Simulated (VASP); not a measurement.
# LaTa: phonons from a supercell, part 3 of 3

Wanted: whether LaTa is dynamically stable, and its vibrational spectrum. The cell is invented: it takes the structure of a Materials Project entry for YZr (space group 187 there), with all of its atoms replaced by other elements, volume scaled by an estimate. It may not be a known or stable phase.

VASP 6.6.1; PBEsol; plane waves and PAW (Ta, La); invented cell.

So far. Step 2 (Relax the host): The run ended after 8 ionic steps, 0.487 eV below its first step, once forces and stress met EDIFFG = -0.02. Step 3 (Tight relaxation): The run ended after 4 ionic steps, 0.004 eV below its first step, once forces and stress met EDIFFG = -0.002.

## 4. Force constants in the supercell

System of this step: LaTa. It takes space group P-6m2 (No. 187, hexagonal). The conventional cell has a = 3.094 Å, b = 3.094 Å, c = 5.487 Å, α = 90.00°, β = 90.00°, γ = 120.00°. Nearest to Ta lie 6 Ta at 3.09 Å and 6 La at 3.27 Å. Nearest to La lie 6 La at 3.09 Å and 6 Ta at 3.27 Å. it takes the structure of a Materials Project entry for YZr (space group 187 there), with all of its atoms replaced by other elements, volume scaled by an estimate. Farther neighbours are not listed.

Each independent atom is moved by 0.015 Å both ways; the forces give the force constants out to half the supercell.

Contents of INCAR:

```
SYSTEM = LaTa
PREC = Accurate
ENCUT = 350
EDIFF = 1E-07
NELM = 120
ISMEAR = 1
SIGMA = 0.2
LREAL = Auto
ALGO = Fast
GGA = PS
LWAVE = .FALSE.
LCHARG = .FALSE.
KPAR = 4
IBRION = 6
NSW = 1
NFREE = 2
POTIM = 0.015
ISIF = 0
ADDGRID = .TRUE.
```

Contents of POSCAR:

```
LaTa
1.0
    9.2831297046     -0.0000001692      0.0000000000
   -4.6415636532      8.0394266127      0.0000000000
    0.0000000000      0.0000000000     10.9742294426
Ta La
18 18
Direct
    0.1111111100      0.2222222233      0.0000000000
    0.1111111100      0.2222222233      0.5000000000
    0.1111111100      0.5555555567      0.0000000000
    0.1111111100      0.5555555567      0.5000000000
    0.1111111100      0.8888888900      0.0000000000
    0.1111111100      0.8888888900      0.5000000000
    0.4444444433      0.2222222233      0.0000000000
    0.4444444433      0.2222222233      0.5000000000
    0.4444444433      0.5555555567      0.0000000000
    0.4444444433      0.5555555567      0.5000000000
    0.4444444433      0.8888888900      0.0000000000
    0.4444444433      0.8888888900      0.5000000000
    0.7777777767      0.2222222233      0.0000000000
    0.7777777767      0.2222222233      0.5000000000
    0.7777777767      0.5555555567      0.0000000000
    0.7777777767      0.5555555567      0.5000000000
    0.7777777767      0.8888888900      0.0000000000
    0.7777777767      0.8888888900      0.5000000000
    0.2222222233      0.1111111100      0.2500000000
    0.2222222233      0.1111111100      0.7500000000
    0.2222222233      0.4444444433      0.2500000000
    0.2222222233      0.4444444433      0.7500000000
    0.2222222233      0.7777777767      0.2500000000
    0.2222222233      0.7777777767      0.7500000000
    0.5555555567      0.1111111100      0.2500000000
    0.5555555567      0.1111111100      0.7500000000
    0.5555555567      0.4444444433      0.2500000000
    0.5555555567      0.4444444433      0.7500000000
    0.5555555567      0.7777777767      0.2500000000
    0.5555555567      0.7777777767      0.7500000000
    0.8888888900      0.1111111100      0.2500000000
    0.8888888900      0.1111111100      0.7500000000
    0.8888888900      0.4444444433      0.2500000000
    0.8888888900      0.4444444433      0.7500000000
    0.8888888900      0.7777777767      0.2500000000
    0.8888888900      0.7777777767      0.7500000000
```

Contents of KPOINTS:

```
Automatic mesh
0
Gamma
4 4 3
0 0 0
```

Potentials, in the order of the species: Ta and La (PBE family, release 64).

Started as:

```sh
mpirun -np 4 vasp_std
```

Log:

```text
[banner, memory and clock lines left out]
running    4 mpi-ranks, on    1 nodes
[...]
[... a notice as in an earlier step ...]

 LDA part: xc-table for (Slater+PW92), standard interpolation
 POSCAR, INCAR and KPOINTS ok, starting setup
[...]
entering main loop
       N       E                     dE             d eps       ncg     rms          rms(c)
DAV:   1     0.329223202735E+04    0.32922E+04   -0.72297E+04  2768   0.170E+03
DAV:   2     0.794546585911E+03   -0.24977E+04   -0.24286E+04  3624   0.451E+02
DAV:   3    -0.108206192969E+03   -0.90275E+03   -0.88113E+03  4616   0.304E+02
DAV:   4    -0.307946081874E+03   -0.19974E+03   -0.19097E+03  5256   0.155E+02
[...]
RMM:  67    -0.299392428642E+03    0.12236E-02   -0.12569E-02  4668   0.102E-01    0.456E-01
RMM:  68    -0.299392199561E+03    0.22908E-03   -0.10464E-02  4764   0.861E-02    0.386E-01
RMM:  69    -0.299392756169E+03   -0.55661E-03   -0.65500E-03  4699   0.667E-02    0.355E-01
WARNING in EDDRMM: call to ZHEGV failed, returncode =   8  4      6
RMM:  70    -0.299392923424E+03   -0.16726E-03   -0.70507E-03  4795   0.704E-02    0.311E-01
RMM:  71    -0.299391205202E+03    0.17182E-02   -0.11570E-02  5052   0.159E-01    0.160E-01
RMM:  72    -0.299391532812E+03   -0.32761E-03   -0.85504E-03  4824   0.105E-01    0.813E-02
WARNING in EDDRMM: call to ZHEGV failed, returncode =   8  4     16
WARNING in EDDRMM: call to ZHEGV failed, returncode =   8  4     17
WARNING in EDDRMM: call to ZHEGV failed, returncode =   8  4     18
RMM:  73    -0.299392059894E+03   -0.52708E-03   -0.61911E-03  4771   0.749E-02    0.477E-02
RMM:  74    -0.299392536271E+03   -0.47638E-03   -0.49819E-03  4594   0.601E-02    0.321E-02
RMM:  75    -0.299392789027E+03   -0.25276E-03   -0.30480E-03  4724   0.534E-02    0.103E-02
RMM:  76    -0.299393038825E+03   -0.24980E-03   -0.25866E-03  4721   0.413E-02    0.726E-03
RMM:  77    -0.299393233103E+03   -0.19428E-03   -0.19792E-03  4011   0.302E-02    0.484E-03
WARNING in EDDRMM: call to ZHEGV failed, returncode =   8  4     76
WARNING in EDDRMM: call to ZHEGV failed, returncode =   8  4    118
WARNING in EDDRMM: call to ZHEGV failed, returncode =   8  4     80
WARNING in EDDRMM: call to ZHEGV failed, returncode =   6  3    122
RMM:  78    -0.299393403616E+03   -0.17051E-03   -0.17423E-03  3418   0.281E-02    0.375E-03
WARNING in EDDRMM: call to ZHEGV failed, returncode =   8  4     94
RMM:  79    -0.299393540209E+03   -0.13659E-03   -0.13994E-03  3318   0.253E-02    0.527E-03
WARNING in EDDRMM: call to ZHEGV failed, returncode =   6  3     77
WARNING in EDDRMM: call to ZHEGV failed, returncode =   6  3     76
WARNING in EDDRMM: call to ZHEGV failed, returncode =   8  4     82
WARNING in EDDRMM: call to ZHEGV failed, returncode =   6  3    121
[...]
WARNING in EDDRMM: call to ZHEGV failed, returncode =   8  4    123
WARNING in EDDRMM: call to ZHEGV failed, returncode =   8  4      4
WARNING in EDDRMM: call to ZHEGV failed, returncode =   8  4      7
WARNING in EDDRMM: call to ZHEGV failed, returncode =   8  4     10
WARNING in EDDRMM: call to ZHEGV failed, returncode =   8  4     16
WARNING in EDDRMM: call to ZHEGV failed, returncode =   8  4     17
WARNING in EDDRMM: call to ZHEGV failed, returncode =   8  4     18
WARNING in EDDRMM: call to ZHEGV failed, returncode =   8  4     21
WARNING in EDDRMM: call to ZHEGV failed, returncode =   8  4     28
WARNING in EDDRMM: call to ZHEGV failed, returncode =   8  4     36
WARNING in EDDRMM: call to ZHEGV failed, returncode =   8  4     41
WARNING in EDDRMM: call to ZHEGV failed, returncode =   8  4     51
WARNING in EDDRMM: call to ZHEGV failed, returncode =   8  4     55
WARNING in EDDRMM: call to ZHEGV failed, returncode =   8  4     56
WARNING in EDDRMM: call to ZHEGV failed, returncode =   8  4     59
WARNING in EDDRMM: call to ZHEGV failed, returncode =   8  4    109
RMM: 102    -0.298888323171E+03    0.96323E-06   -0.45415E-06 12231   0.931E-03    0.816E-03
WARNING in EDDRMM: call to ZHEGV failed, returncode =   8  4     10
WARNING in EDDRMM: call to ZHEGV failed, returncode =   8  4     25
WARNING in EDDRMM: call to ZHEGV failed, returncode =   8  4      5
WARNING in EDDRMM: call to ZHEGV failed, returncode =   8  4     26
WARNING in EDDRMM: call to ZHEGV failed, returncode =   8  4     31
WARNING in EDDRMM: call to ZHEGV failed, returncode =   8  4     98
WARNING in EDDRMM: call to ZHEGV failed, returncode =   8  4    107
WARNING in EDDRMM: call to ZHEGV failed, returncode =   8  4    113
WARNING in EDDRMM: call to ZHEGV failed, returncode =   8  4     15
WARNING in EDDRMM: call to ZHEGV failed, returncode =   8  4     64
WARNING in EDDRMM: call to ZHEGV failed, returncode =   8  4      5
WARNING in EDDRMM: call to ZHEGV failed, returncode =   8  4     12
WARNING in EDDRMM: call to ZHEGV failed, returncode =   8  4    105
RMM: 103    -0.298888321887E+03    0.12834E-05   -0.12155E-06  9618   0.553E-03    0.344E-03
RMM: 104    -0.298888321430E+03    0.45711E-06   -0.20177E-06  8903   0.459E-03    0.117E-03
 hard stop encountered!  aborting job ...
|                                                                             |
|           W    W    AA    RRRRR   N    N  II  N    N   GGGG   !!!           |
|           W    W   A  A   R    R  NN   N  II  NN   N  G    G  !!!           |
|           W    W  A    A  R    R  N N  N  II  N N  N  G       !!!           |
|           W WW W  AAAAAA  RRRRR   N  N N  II  N  N N  G  GGG   !            |
|           WW  WW  A    A  R   R   N   NN  II  N   NN  G    G                |
|           W    W  A    A  R    R  N    N  II  N    N   GGGG   !!!           |
|                                                                             |
|     The electronic self-consistency was not achieved in the given           |
|     number of steps (NELM). The forces and other quantities evaluated       |
|     might not be reliable so examine the results carefully. If you find     |
|     spurious results, we suggest increasing NELM, if you were close to      |
|     convergence or switching to a different ALGO or adjusting the           |
|     density mixing parameters otherwise.                                    |
|                                                                             |

 soft stop encountered!  aborting job ...
```

The job ended after 2 h (4 MPI ranks of Intel Xeon Platinum 8488C (Sapphire Rapids), shared host).

The run was stopped at its time limit, so it gives no result of its own.

## 5. Outcome

```
result : none
```

**Reading.** The session ends without its result: «force constants in the supercell» met its time limit.

## Going back to the run that failed

The phonon run in step 4 didn't reach self-consistency before its time ran out. Late in its longest cycle it stood at:

```text
RMM: 117    -0.299393743916E+03    0.10475E-04    0.96570E-05  3331   0.566E-03    0.181E-02
RMM: 118    -0.299393734497E+03    0.94188E-05    0.93328E-05  2632   0.485E-03    0.176E-02
RMM: 119    -0.299393727693E+03    0.68038E-05    0.98619E-05  2278   0.518E-03    0.190E-02
```

The new tries, beside the failed run:

| run | outcome | wall time |
| --- | --- | --- |
| first run | out of time | 2 h |
| the same settings | not converged | 72 min |
| Davidson's method in place of the faster RMM-DIIS and more electronic steps | converged | 37 min |

The first run was on 4 MPI ranks of Intel Xeon Platinum 8488C (Sapphire Rapids), shared host. The new runs used another build of VASP 6.6.1, on 32 MPI ranks of AMD EPYC (Zen 3) in a virtual machine, shared host. The input that worked differs from the first in these lines:

```diff
-NELM = 120
+NELM = 400
-ALGO = Fast
+ALGO = Normal
```

VASP rounds the bands to 176 for these ranks. Started by `mpirun -np 32 vasp_std`, it ends with:

```text
DAV:   9    -0.299392597269E+03    0.30804E-06   -0.38019E-06  5632   0.691E-03    0.234E-03
DAV:  10    -0.299392597160E+03    0.10823E-06   -0.83409E-07  3896   0.333E-03    0.120E-03
DAV:  11    -0.299392597168E+03   -0.78689E-08   -0.15853E-07  2520   0.229E-03
   9 F= -.29939260E+03 E0= -.29940279E+03  d E =0.305694E-01
 Finite differences progress:
  Degree of freedom:   4/  4
  Displacement:        2/  2
  Total:               8/  8
```

Among its results: highest mode 136.4 cm⁻¹. It has 18 imaginary modes beyond 10 cm⁻¹, down to 56i cm⁻¹, so the structure isn't stable in this calculation.

[Lines on the potential files, build, host, timing and source positions are cut from VASP's logs without a mark.]

[Logs are printed without paths, hosts, clocks, repeated set-up lines and the standing remarks that a program may print on its own settings, such as how far it seeks lower states.]

[Hosts, paths, dates, database ids (printed as entryN), source tags and the programs' standing remarks are cut or masked in the printed files.]

[Runs that stopped without an error message from VASP are left out.]
